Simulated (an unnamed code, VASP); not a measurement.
# TePb in two plane-wave programs, part 3 of 3

One calculation is typed for both programs; each brings its own data sets. How far apart do they land? The cell is taken from a series of runs on this material, whose earlier steps may have relaxed, scaled, displaced or heated it; both programs get it as it stands.

VASP 6.6.1 and the unnamed code.

So far: The starting structure; the unnamed code: zone-centre phonons, LDA; VASP: zone-centre phonons, LDA.

### Step 3. VASP: zone-centre phonons, LDA (continued)

Level of this step: LDA; plane waves and PAW (Pb_d, Te) (VASP).

Numbers of over 12 decimals in the logs are rounded to 6 here.

OUTCAR, selected parts (step 3):

```text
ion  position               nearest neighbor table
   1  0.000  0.000  0.224-   4 2.97   3 3.20   3 3.20   3 3.20   3 3.20
   2  0.500  0.500  0.312-   3 2.97   4 3.20   4 3.20   4 3.20   4 3.20
   3  0.500  0.500  0.214-   2 2.97   1 3.20   1 3.20   1 3.20   1 3.20
   4  0.000  0.000  0.322-   1 2.97   2 3.20   2 3.20   2 3.20   2 3.20

  LATTYP: Found a simple tetragonal cell.
 ALAT       =     4.5090100831
 C/A-ratio  =     6.7110061593

 Subroutine GETGRP returns: Found 16 space group operations
 (whereof  8 operations were pure point group operations)

The static configuration has the point symmetry C_4v.
 The point group associated with its full space group is D_4h.

 Found     15 irreducible k-points:

   k-points           NKPTS =     15   k-points in BZ     NKDIM =     15   number of bands    NBANDS=     26

   dimension x,y,z NGX =    36 NGY =   36 NGZ =  224
   dimension x,y,z NGXF=    72 NGYF=   72 NGZF=  448

   ENCUT  =  500.0 eV  36.75 Ry    6.06 a.u.   8.22  8.22 55.17*2*pi/ulx,y,z

   NELECT =      40.0000    total number of electrons

 k-points in reciprocal lattice and weights: Automatic mesh
   0.00000000  0.00000000  0.00000000       0.016
   0.12500000  0.00000000  0.00000000       0.062
   0.25000000  0.00000000  0.00000000       0.062
   0.37500000  0.00000000  0.00000000       0.062
   0.50000000  0.00000000  0.00000000       0.031
   0.12500000  0.12500000  0.00000000       0.062
   0.25000000  0.12500000  0.00000000       0.125
   0.37500000  0.12500000  0.00000000       0.125
   0.50000000  0.12500000  0.00000000       0.062
[...]
0.50000000  0.37500000  0.00000000       0.062
   0.50000000  0.50000000  0.00000000       0.016

 dipolmoment           0.000000      0.000000     -0.000000 electrons x Angstroem

 average (electrostatic) potential at core
       1 -99.5790       2 -99.5790       3 -97.0027       4 -97.0027

  Total        0.0739132      0.0739132      0.0813607      0.0000000      0.0000000      0.0000000
  in kB        0.1924871      0.1924871      0.2118821      0.0000000      0.0000000      0.0000000
  external PRESSURE =       0.1989521 kB  Pullay stress =       0.0000000 kB

  energy-cutoff  :      500.00
  volume of cell :      615.22
      direct lattice vectors                 reciprocal lattice vectors
     3.188351606  3.188351606  0.000000000     0.156820847  0.156820847  0.000000000
    -3.188351606  3.188351606  0.000000000    -0.156820847  0.156820847  0.000000000
     0.000000000  0.000000000 30.259994440     0.000000000  0.000000000  0.033046933

 POSITION                                       TOTAL-FORCE (eV/Angst)
 -----------------------------------------------------------------------------------
      0.00000      0.00000      6.78890        -0.000000      0.000000     -0.021804
      0.00000      3.18835      9.44110        -0.000000     -0.000000      0.021804
      0.00000      3.18835      6.47123        -0.000000     -0.000000     -0.016723
      0.00000      0.00000      9.75877         0.000000      0.000000      0.016723
 -----------------------------------------------------------------------------------
    total drift:                                0.000000     -0.000000     -0.000050

 Eigenvectors and eigenvalues of the dynamical matrix
 ----------------------------------------------------

   1 f  =    4.272551 THz    26.845227 2PiTHz  142.516945 cm-1    17.669841 meV
             X         Y         Z           dx          dy          dz
      0.000000  0.000000  6.788900     0.000000   -0.000000    0.542796
      0.000000  3.188352  9.441100    -0.000000    0.000000    0.542796
      0.000000  3.188352  6.471229    -0.000000    0.000000   -0.453181
      0.000000  0.000000  9.758771     0.000000   -0.000000   -0.453181

   2 f  =    3.445302 THz    21.647470 2PiTHz  114.922899 cm-1    14.248617 meV
             X         Y         Z           dx          dy          dz
      0.000000  0.000000  6.788900     0.000000   -0.000000   -0.443489
      0.000000  3.188352  9.441100    -0.000000    0.000000    0.443489
      0.000000  3.188352  6.471229    -0.000000    0.000000   -0.550742
      0.000000  0.000000  9.758771     0.000000   -0.000000    0.550742

   3 f  =    2.467120 THz    15.501371 2PiTHz   82.294258 cm-1    10.203183 meV
             X         Y         Z           dx          dy          dz
      0.000000  0.000000  6.788900    -0.094433   -0.289926   -0.000000
      0.000000  3.188352  9.441100     0.094433    0.289926    0.000000
      0.000000  3.188352  6.471229     0.197585    0.606618    0.000000
      0.000000  0.000000  9.758771    -0.197585   -0.606618    0.000000

   4 f  =    2.467120 THz    15.501371 2PiTHz   82.294258 cm-1    10.203183 meV
             X         Y         Z           dx          dy          dz
      0.000000  0.000000  6.788900     0.289926   -0.094433    0.000000
      0.000000  3.188352  9.441100    -0.289926    0.094433   -0.000000
      0.000000  3.188352  6.471229    -0.606618    0.197585   -0.000000
      0.000000  0.000000  9.758771     0.606618   -0.197585   -0.000000

   5 f  =    1.598103 THz    10.041179 2PiTHz   53.306990 cm-1     6.609221 meV
             X         Y         Z           dx          dy          dz
      0.000000  0.000000  6.788900     0.293337   -0.328151    0.000000
      0.000000  3.188352  9.441100     0.293337   -0.328151    0.000000
      0.000000  3.188352  6.471229    -0.368826    0.412598    0.000000
      0.000000  0.000000  9.758771    -0.368826    0.412598    0.000000

   6 f  =    1.598103 THz    10.041179 2PiTHz   53.306990 cm-1     6.609221 meV
             X         Y         Z           dx          dy          dz
      0.000000  0.000000  6.788900    -0.328151   -0.293337    0.000000
      0.000000  3.188352  9.441100    -0.328151   -0.293337   -0.000000
      0.000000  3.188352  6.471229     0.412598    0.368826   -0.000000
      0.000000  0.000000  9.758771     0.412598    0.368826    0.000000

   7 f  =    1.335353 THz     8.390270 2PiTHz   44.542578 cm-1     5.522573 meV
             X         Y         Z           dx          dy          dz
      0.000000  0.000000  6.788900     0.000000    0.000000    0.550742
      0.000000  3.188352  9.441100     0.000000    0.000000   -0.550742
      0.000000  3.188352  6.471229    -0.000000   -0.000000   -0.443489
      0.000000  0.000000  9.758771    -0.000000   -0.000000    0.443489

   8 f  =    1.058356 THz     6.649846 2PiTHz   35.302954 cm-1     4.377006 meV
             X         Y         Z           dx          dy          dz
      0.000000  0.000000  6.788900     0.599248   -0.218923   -0.000000
      0.000000  3.188352  9.441100    -0.599248    0.218923    0.000000
      0.000000  3.188352  6.471229     0.286403   -0.104632    0.000000
      0.000000  0.000000  9.758771    -0.286403    0.104632   -0.000000

   9 f  =    1.058356 THz     6.649846 2PiTHz   35.302954 cm-1     4.377006 meV
             X         Y         Z           dx          dy          dz
      0.000000  0.000000  6.788900    -0.218923   -0.599248   -0.000000
      0.000000  3.188352  9.441100     0.218923    0.599248    0.000000
      0.000000  3.188352  6.471229    -0.104632   -0.286403    0.000000
      0.000000  0.000000  9.758771     0.104632    0.286403   -0.000000

  10 f/i=    0.010409 THz     0.065401 2PiTHz    0.347206 cm-1     0.043048 meV
             X         Y         Z           dx          dy          dz
      0.000000  0.000000  6.788900     0.375994   -0.406077   -0.000000
      0.000000  3.188352  9.441100     0.375994   -0.406077   -0.000000
      0.000000  3.188352  6.471229     0.299038   -0.322964   -0.000000
      0.000000  0.000000  9.758771     0.299038   -0.322964   -0.000000

  11 f/i=    0.010409 THz     0.065401 2PiTHz    0.347206 cm-1     0.043048 meV
             X         Y         Z           dx          dy          dz
      0.000000  0.000000  6.788900    -0.406077   -0.375994    0.000000
      0.000000  3.188352  9.441100    -0.406077   -0.375994    0.000000
      0.000000  3.188352  6.471229    -0.322964   -0.299038    0.000000
      0.000000  0.000000  9.758771    -0.322964   -0.299038    0.000000

  12 f/i=    0.909600 THz     5.715182 2PiTHz   30.340974 cm-1     3.761800 meV
             X         Y         Z           dx          dy          dz
      0.000000  0.000000  6.788900    -0.000000   -0.000000   -0.453181
      0.000000  3.188352  9.441100    -0.000000   -0.000000   -0.453181
      0.000000  3.188352  6.471229    -0.000000   -0.000000   -0.542796
      0.000000  0.000000  9.758771    -0.000000   -0.000000   -0.542796

 ELASTIC MODULI CONTR FROM IONIC RELAXATION (kBar)
 Direction    XX          YY          ZZ          XY          YZ          ZX
 --------------------------------------------------------------------------------
 XX         -22.0323    -22.0323    -17.0191      0.0000     -0.0000     -0.0000
 YY         -22.0323    -22.0323    -17.0191      0.0000     -0.0000     -0.0000
 ZZ         -17.0191    -17.0191   -152.9675      0.0000     -0.0000     -0.0000
 XY           0.0000      0.0000      0.0000      0.0000      0.0000      0.0000
 YZ          -0.0000     -0.0000     -0.0000      0.0000    -21.6249     -0.0000
 ZX          -0.0000     -0.0000     -0.0000      0.0000     -0.0000    -19.3352
 --------------------------------------------------------------------------------

 vacuum level on the upper side and lower side of the slab         2.221         2.221
```

The gap is read on the k-mesh alone, so it is an upper bound where the band edges lie off the mesh. Energies printed during the response cycles are not total energies of the cell.

### Step 4. Differences

Known differences besides the potentials themselves: the two LDA forms differ slightly; fixed occupations in the unnamed code, narrow Gaussian smearing in VASP; the unnamed code cuts the interaction across the vacuum, VASP repeats the sheet with a dipole correction (LDIPOL); VASP's run holds the zone centre alone; the data sets hold 60 valence electrons in the unnamed code (on its PAW soft_1 files) and 40 in VASP; the cutoff is 420 eV in the unnamed code and 500 eV in VASP; VASP's log shows a relativistic correction to its local exchange, the unnamed code's none. Total energies have different zeros and are not compared.

The two programs side by side:

| quantity | unnamed code | VASP | difference |
| --- | --- | --- | --- |
| frequency 1 of the sorted lists (cm⁻¹) | 0.0 | -30.3 | +30.3 |

That frequency is where the two lists differ most. Here are all the zone-centre modes by rising frequency (cm⁻¹; imaginary ones negative). Three are rigid translations and should lie at zero:

| program | modes |
| --- | --- |
| unnamed code | 0.0, 0.0, 0.0, 34.4, 34.4, 45.2, 51.4, 51.4, 79.7, 79.7, 114.2, 133.3 |
| VASP | -30.3, -0.3, -0.3, 35.3, 35.3, 44.5, 53.3, 53.3, 82.3, 82.3, 114.9, 142.5 |

Not compared: the zone-centre modes one by one (VASP has an acoustic mode far from zero). Where the cell holds vacuum, a pressure given here is an average over it and none of the material.

### Step 5. Outcome

```json
{
  "difference in frequency 1 of the sorted lists (zone-centre phonons, LDA)": "30 cm⁻¹"
}
```

In words: The difference in frequency 1 of the sorted lists is 30 cm⁻¹ (zone-centre phonons, LDA). The data sets hold unlike numbers of valence electrons (60 in the unnamed code and 40 in VASP), so part of the differences may come from the potentials. What causes the difference of the zone-centre phonons, LDA pair stays open here. Such differences can come from data sets, numerical settings and the points named under the comparisons, not from the functional's error against experiment.

### Going back: the dipole correction in a response run

The input of VASP's phonon run of TePb at LDA combines linear response (IBRION = 8) with the dipole correction (LDIPOL). VASP doesn't warn of that, but in this version the combination can spoil the modes that move atoms along the normal. The modes show it: a free slab can be moved in any direction at no cost, so three of them must be zero, yet only two lie within 10 cm⁻¹ of zero.

The rerun leaves the dipole correction out. Changes to INCAR:

```diff
-LDIPOL = .TRUE.
-IDIPOL = 3
-DIPOL = 0.5 0.5 0.268
-LVHAR = .TRUE.
-KPAR = 2
+KPAR = 4
```

KPAR shares the k points among the ranks. Before and after:

| run | LDIPOL |
| --- | --- |
| first run | on |
| rerun | off |
| finite displacements | on |

The modes in cm⁻¹, with imaginary ones negative and each column sorted, so that a row need not be the same vibration throughout:

| no. | first run | rerun | finite displacements | unnamed code, unchanged |
| --- | --- | --- | --- | --- |
| 1 | -30.3 | -0.3 | -0.2 | 0.0 |
| 2 | -0.3 | -0.3 | -0.2 | 0.0 |
| 3 | -0.3 | -0.2 | -0.1 | 0.0 |
| 4 | 35.3 | 35.3 | 34.5 | 34.4 |
| 5 | 35.3 | 35.3 | 34.5 | 34.4 |
| 6 | 44.5 | 44.6 | 44.7 | 45.2 |
| 7 | 53.3 | 53.3 | 53.0 | 51.4 |
| 8 | 53.3 | 53.3 | 53.0 | 51.4 |
| 9 | 82.3 | 82.3 | 81.2 | 79.7 |
| 10 | 82.3 | 82.3 | 81.2 | 79.7 |
| 11 | 114.9 | 115.0 | 115.0 | 114.2 |
| 12 | 142.5 | 133.7 | 133.8 | 133.3 |

Finite displacements (IBRION = 6) are an independent check, and do work with the dipole correction. Row by row, the rerun and that check differ by at most 1.2 cm⁻¹. Differences are taken before rounding. The first run was on 2 MPI ranks of AMD EPYC 9R45 (Zen 5), shared host. The new runs used another build of VASP 6.6.1, on 4 MPI ranks of AMD EPYC (Zen 3) in a virtual machine, shared host.

Row by row, the first run and the rerun differ most at no. 1 (-30.3 against -0.3 cm⁻¹) and no. 12 (142.5 against 133.7 cm⁻¹). Row by row, the rerun and the unnamed code differ by at most 2.6 cm⁻¹. These values supersede the first ones. Other numbers and conclusions above still rest on the first settings, and may be off too.

[Lines on the potential files, build, host, timing and source positions are cut from VASP's logs without a mark.]

[Logs are printed without paths, hosts, clocks, repeated set-up lines and the standing remarks that a program may print on its own settings, such as how far it seeks lower states.]

[Hosts, paths, dates, database ids (printed as entryN), source tags and the programs' standing remarks are cut or masked in the printed files.]

[VASP runs that did not converge can be left out without a line of their own.]
